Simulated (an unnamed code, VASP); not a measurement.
# SnTe2 in two plane-wave programs, part 2 of 2

One calculation is typed for both programs; each brings its own data sets. How far apart do they land? The cell is taken from a series of runs on this material, whose earlier steps may have relaxed, scaled, displaced or heated it; both programs get it as it stands.

VASP 6.6.1 and the unnamed code.

So far: The starting structure; VASP: zone-centre phonons, PBE.

### Step 3. The unnamed code: zone-centre phonons, PBE

Level of this step: the unnamed code beside VASP: Kohn-Sham DFT, plane waves, PBE (unnamed code).

The unnamed code runs on its PAW soft_1 files.

The same cell, functional, mesh and smearing now go to the unnamed code, which takes its cutoff from its data sets.

The input, input.yaml:

```yaml
crystal:
  lattice:
    - [3.8021824467, 0.0, 0.0]
    - [-1.9010912234, 3.2927865887, 0.0]
    - [0.0, 0.0, 32.41096548]
  atoms:
    - { symbol: Sn, position: [0.3333333333, 0.6666666667, 0.3085375537] }
    - { symbol: Te, position: [0.6666666667, 0.3333333333, 0.3749036343] }
    - { symbol: Te, position: [0.6666666667, 0.3333333333, 0.242171473] }
  periodic: [true, true, false]
kpoints:
  mp_grid: { grid: [12, 12, 1] }
hamiltonian:
  xc: pbe
  pseudopotentials: { kind: paw, paw: { folder: soft_1 } }
scf:
  occupations: { method: methfessel_paxton, width: 0.2 }
output:
  eigenvalues: true
phonons:
  method: dfpt
```

The run is started by

```sh
$ dft run input.yaml --threads 4 --pin off --max-ram 16384MiB --backend cpu --events-out ev --progress --plain --runs-dir out
```

Numbers of over 12 decimals in the logs are rounded to 6 here.

Output:

```text
Warning: crystal.symmetry: narrowed to the stabiliser of the run's FFT grids — unitary ops 12 → 6. A phonons.method: dfpt run fills in the rows of the dynamical matrix that it does not solve by its symmetry operations, which is exact only for operations that map its FFT grids onto themselves: filled in by any other, the frequencies could depend on the order in which like atoms are typed, or, by more than the grids' own error, on where the crystal sits among the grids' points. Excluded: 6 operations. The run can therefore solve more perturbations, solve them on more k-points, or both, and cost more. [rest of the remark cut]
Engine: dft, aarch64-unknown-linux-gnu
Pseudopotentials: kind: paw
Pseudopotential: Sn, paw, valence charge 14, recommended cutoff 420 eV (normal), soft_1/Sn.paw
Pseudopotential: Te, paw, valence charge 16, recommended cutoff 420 eV (normal), soft_1/Te.paw
Functional definition: PBE
  parameter kappa = 0.804
  parameter beta = 0.066725
  exchange = pbe_x(kappa = kappa, mu = beta*pi^2/3)
  correlation = pbe_c(beta = beta)
Crystal: 3 atoms, lattice volume = 405.778 Å³
Basis set: ecut = 420 eV, 7933 PW (Γ), exchange–correlation on 54×54×450 points (8 copies of the dense FFT grid, shifted against one another)
Bands: 28, of which v1, the nominal top of the filled ones, is band 23 counted from 1 (22 counted from 0)
Symmetry: 12 space group operations
k-points: 43 of 144 (irreducible under 2 space group operations, time reversal used)
Non-local potential: Sn, projectors of the file, l = 0: 2, l = 1: 2, l = 2: 2, l = 3: 1
Non-local potential: Te, projectors of the file, l = 0: 2, l = 1: 2, l = 2: 2, l = 3: 1
PAW form: soft (Blöchl's): semilocal exchange-correlation on the pseudo side does not see the compensation charge
PAW one-centre angular grid: Sn, 590 points (default); XC on 64 Gauss nodes
PAW one-centre angular grid: Te, 590 points (default); XC on 64 Gauss nodes
Initial density: superposition of atomic densities (neutral atoms: chi_scale 0, normalization atom)
Initial wavefunctions: pseudopotential atomic-orbital guess
Functional: x = pbe(κ = 0.804, μ = 0.219515), c = pbe(β = 0.066725)
iter 1 solved again at ethr=4.47e-4 eV; its pass at ethr=3.10e-3 eV (dr2=2.06e-1 eV) is discarded
SCF iter   1: F=—  HF=-19984.116759 eV  |F-HF|=—  |Δ(HF+E_count)|=         —  Δρ=6.00e-3  dr2=2.12e-1  ethr=4.47e-4  ⟨swp⟩=2.0  Hψ=10221  notcnv=0
preconditioner: auto → LDOS  [metal: Δε(μ)=0.075 eV  Ē_g=8.062 eV  σ=0.200 eV  W_gap=0.30  n_scr=18 (ndim 8)  ℏωp=7.4 eV  f_vac=0.734  D(μ)=2.25/eV (n_scr^D=10)  β→1.0]
SCF iter   2: F=—  HF=-19984.068180 eV  |F-HF|=—  |Δ(HF+E_count)|=   4.86e-2  S|Δr|=    0.00e0  Δρ=2.14e-3  dr2=2.05e-2  ethr=4.47e-4  ⟨swp⟩=3.3  Hψ=2489  notcnv=0
SCF iter   3: F=—  HF=-19984.071776 eV  |F-HF|=—  |Δ(HF+E_count)|=   3.60e-3  S|Δr|=    0.00e0  Δρ=1.11e-3  dr2=1.41e-2  ethr=4.45e-5  ⟨swp⟩=3.2  Hψ=2838  notcnv=0  defer=1
SCF iter   4: F=—  HF=-19984.069000 eV  |F-HF|=—  |Δ(HF+E_count)|=   2.78e-3  S|Δr|=    0.00e0  Δρ=4.85e-4  dr2=1.59e-3  ethr=3.06e-5  ⟨swp⟩=2.7  Hψ=1939  notcnv=0  defer=4
SCF iter   5: F=—  HF=-19984.068525 eV  |F-HF|=—  |Δ(HF+E_count)|=   4.75e-4  S|Δr|=    0.00e0  Δρ=7.68e-5  dr2=1.07e-4  ethr=3.47e-6  ⟨swp⟩=3.0  Hψ=2681  notcnv=0  defer=4
SCF iter   6: F=—  HF=-19984.068506 eV  |F-HF|=—  |Δ(HF+E_count)|=   1.89e-5  S|Δr|=    0.00e0  Δρ=1.78e-5  dr2=4.64e-6  ethr=2.32e-7  ⟨swp⟩=3.4  Hψ=2160  notcnv=0  defer=4
SCF iter   7: F=—  HF=-19984.068507 eV  |F-HF|=—  |Δ(HF+E_count)|=   1.61e-6  S|Δr|=    0.00e0  Δρ=4.79e-6  dr2=7.58e-8  ethr=1.01e-8  ⟨swp⟩=3.3  Hψ=2512  notcnv=0  defer=4
SCF iter   8: F=—  HF=-19984.068497 eV  |F-HF|=—  |Δ(HF+E_count)|=   1.03e-5  S|Δr|=    0.00e0  Δρ=8.66e-7  dr2=2.20e-9  ethr=1.65e-10  ⟨swp⟩=3.3  Hψ=2581  notcnv=0  defer=4
SCF iter   9: F=—  HF=-19984.068497 eV  |F-HF|=—  |Δ(HF+E_count)|=   6.70e-9  S|Δr|=    0.00e0  Δρ=3.00e-7  dr2=2.15e-10  ethr=4.79e-12  ⟨swp⟩=3.3  Hψ=2370  notcnv=0  defer=4
SCF iter  10: F=—  HF=-19984.068497 eV  |F-HF|=—  |Δ(HF+E_count)|=   3.42e-9  S|Δr|=    0.00e0  Δρ=5.86e-8  dr2=1.10e-11  ethr=1.00e-12  ⟨swp⟩=2.9  Hψ=2251  notcnv=0  defer=4
SCF iter  11: F=-19984.068497 eV  HF=-19984.068497 eV  |F-HF|=3.64e-12  |Δ(HF+E_count)|=  4.15e-10  S|Δr|=    0.00e0  Δρ=6.85e-9  dr2=2.16e-13  ethr=1.00e-12  ⟨swp⟩=16.0  Hψ=8524  notcnv=0
SCF 1 converged in 11 iterations: F = -19984.068497 eV  dr2 = 2.16e-13
  greatest PAW one-centre occupation: 0.998 electrons in one spin orbital (limit 2), on the Te atom at site 1 (counted from 0), in its partial waves of l = 2
DFPT response loops at Γ: preconditioner auto → none (partly filled bands, converged f_vac=0.738); β = 0.50; Broyden in place of MSR1
SCF converged after 11 iterations
Stability not checked: this state was not tested for a lower state beside it, because cold or Methfessel-Paxton smearing, or corrected tetrahedra, fill the levels in a way that the test cannot read (fill_not_monotonic; see scf.lower_state_search)
Free energy (F): -19984.068497 eV
Harris-Foulkes:  -19984.068497 eV  (|F-HF|=3.64e-12)
Internal energy: -19984.069821 eV  (E = F + TS)
E sigma→0 (E₀):  -19984.068828 eV
Entropy (-TS):   0.001323 eV (0.441 meV/atom)
Fermi energy:    -5.051708 eV
--- Per-component energies (eV) ---
  E_band       = -1249.735680
  E_kinetic    = 509.073239
  E_local      = -95341.962289  (includes V_loc(G=0)·N_el)
  E_nonlocal   = 275.069784
  E_hartree    = 47350.211877
  E_xc         = -369.531067
  E_vxc        = -282.163714  (∫ρ·V_xc dr)
  E_paw        = -13708.814944  (= ΣΔE_a)
  E_vpaw       = -1110.176916  (= ΣTr[D̂ρ^β])
  E_aug_tail   = 0.000470  (compensation charges beyond the density's cutoff)
  E_ewald      = 41301.883109
  E_smearing   = 0.001323  (= −TS)
  E_closure    = 0.000000  (closes the sum)
  Σ components = -19984.068497   (vs F -19984.068497, Δ=0.00e0)
--- Band table (eV; the first three rows and the last of 43) ---
  k-point 0: bands = [... 19 lower, -4.4450, -4.3731, -4.3731, -3.8991, -3.8991, -1.0743 (-1.0745°), -0.8504, -0.8504, ... 1 higher]
  k-point 1: bands = [... 19 lower, -5.3137, -4.5519, -4.4855, -4.0034, -3.9966, -1.3197 (-1.3197°), -0.8267 (-0.8271°), -0.7600, ... 1 higher]
  k-point 2: bands = [... 19 lower, -6.5195, -5.6247, -4.9635, -4.2650, -3.9643, -2.1085, -0.6614 (-0.6614°), -0.5028, ... 1 higher]
  k-point 42: bands = [... 19 lower, -8.2166, -8.1107, -6.7232, -5.9392, -5.2191, -3.3366, -1.2060, -1.0460, ... 1 higher]
  ° read free of the cell's end (the report's vacuum.weakly_bound_levels)
--- Phonons (Γ-DFPT): 6 representative perturbations + reference, on 43 of 144 k-points (Σ response iterations 23) ---
  ASR residual: 1.600e-4 → 0.000e0 eV/Å²; symmetrization residual: 5.789e-5 eV/Å²
  The last average, over the group as it would stand without the narrowing to the FFT grids, took up to 1.476e-5 eV/Å² of the zone centre's force constants
  ASR residual per site (eV/Å²): 1.60e-4 6.88e-6 2.58e-5
  Γ frequencies (cm⁻¹): 0.00 0.00 0.00 53.04 53.04 83.68 83.68 103.48 105.41
  non-analytic LO–TO correction: not included (Born effective charges unavailable; polar crystals: no LO–TO splitting at Γ)
```

Run time: 1.8 min. Hardware: 4 threads of Arm Neoverse V1, shared host; peak memory 1.9 GiB.

In the SCF lines HF is the Harris–Foulkes energy and dr2 the Hartree energy of the density residual, in eV; the loop may stop once dr2 is under the threshold and the program's other checks hold. Hψ counts applications of the Hamiltonian.

### Step 4. Side by side

Known differences besides the potentials themselves: the unnamed code cuts the interaction across the vacuum, VASP repeats the sheet with a dipole correction (LDIPOL); the data sets hold 46 valence electrons in the unnamed code (on its PAW soft_1 files) and 26 in VASP; the cutoff is 420 eV in the unnamed code and 500 eV in VASP. Total energies have different zeros and are not compared.

Compared:

| quantity | unnamed code | VASP | difference |
| --- | --- | --- | --- |
| frequency 1 of the sorted lists (cm⁻¹) | 0.0 | -60.4 | +60.4 |

That frequency is where the two lists differ most. Here are all the zone-centre modes by rising frequency (cm⁻¹; imaginary ones negative). Three are rigid translations and should lie at zero:

| program | modes |
| --- | --- |
| unnamed code | 0.0, 0.0, 0.0, 53.0, 53.0, 83.7, 83.7, 103.5, 105.4 |
| VASP | -60.4, -0.1, -0.1, 53.3, 53.3, 84.0, 84.0, 96.9, 103.4 |

Not compared: the zone-centre modes one by one (VASP has an acoustic mode far from zero). Where the cell holds vacuum, a pressure given here is an average over it and none of the material.

### Step 5. Outcome

```
difference in frequency 1 of the sorted lists (zone-centre phonons, PBE) : 60 cm⁻¹
```

The difference in frequency 1 of the sorted lists is 60 cm⁻¹ (zone-centre phonons, PBE). The data sets hold unlike numbers of valence electrons (46 in the unnamed code and 26 in VASP), so part of the differences may come from the potentials. What causes the difference of the zone-centre phonons, PBE pair stays open here. How closely two codes agree says nothing of how well the functional describes the real material.

### Going back: the dipole correction in a response run

This part doesn't show the input or log of the run discussed here.

The input of VASP's phonon run of SnTe2 at PBE combines linear response (IBRION = 8) with the dipole correction (LDIPOL). VASP doesn't warn of that, but in this version the combination can spoil the modes that move atoms along the normal. The modes show it: a free slab can be moved in any direction at no cost, so three of them must be zero, yet only two lie within 10 cm⁻¹ of zero.

The rerun leaves the dipole correction out. Changes to INCAR:

```diff
-LDIPOL = .TRUE.
-IDIPOL = 3
-DIPOL = 0.5 0.5 0.309
-LVHAR = .TRUE.
-KPAR = 2
+KPAR = 8
```

KPAR shares the k points among the ranks. Before and after:

| run | LDIPOL |
| --- | --- |
| first run | on |
| rerun | off |
| finite displacements | on |

The modes in cm⁻¹, with imaginary ones negative and each column sorted, so that a row need not be the same vibration throughout:

| no. | first run | rerun | finite displacements | unnamed code, unchanged |
| --- | --- | --- | --- | --- |
| 1 | -60.4 | -0.3 | -0.2 | 0.0 |
| 2 | -0.1 | -0.1 | 0.0 | 0.0 |
| 3 | -0.1 | -0.1 | 0.0 | 0.0 |
| 4 | 53.3 | 53.3 | 53.1 | 53.0 |
| 5 | 53.3 | 53.3 | 53.1 | 53.0 |
| 6 | 84.0 | 84.0 | 83.9 | 83.7 |
| 7 | 84.0 | 84.0 | 83.9 | 83.7 |
| 8 | 96.9 | 103.4 | 103.2 | 103.5 |
| 9 | 103.4 | 106.4 | 106.2 | 105.4 |

Finite displacements (IBRION = 6) are an independent check, and do work with the dipole correction. Row by row, the rerun and that check differ by at most 0.2 cm⁻¹. The first run was on 2 MPI ranks of Intel Xeon Platinum 8259CL at 2.50GHz (Skylake/Cascade Lake), shared host. The new runs used another build of VASP 6.6.1, on 8 MPI ranks of AMD EPYC (Zen 4) in a virtual machine, shared host.

Row by row, the first run and the rerun differ most at no. 1 (-60.4 against -0.3 cm⁻¹) and no. 8 (96.9 against 103.4 cm⁻¹). Row by row, the rerun and the unnamed code differ by at most 1.0 cm⁻¹. The new values replace the first ones. The other numbers above are still those of the first settings.

[Lines on the potential files, build, host, timing and source positions are cut from VASP's logs without a mark.]

[Logs are printed without paths, hosts, clocks, repeated set-up lines and the standing remarks that a program may print on its own settings, such as how far it seeks lower states.]

[Hosts, paths, dates, database ids (printed as entryN), source tags and the programs' standing remarks are cut or masked in the printed files.]

[VASP runs that did not converge can be left out without a line of their own.]
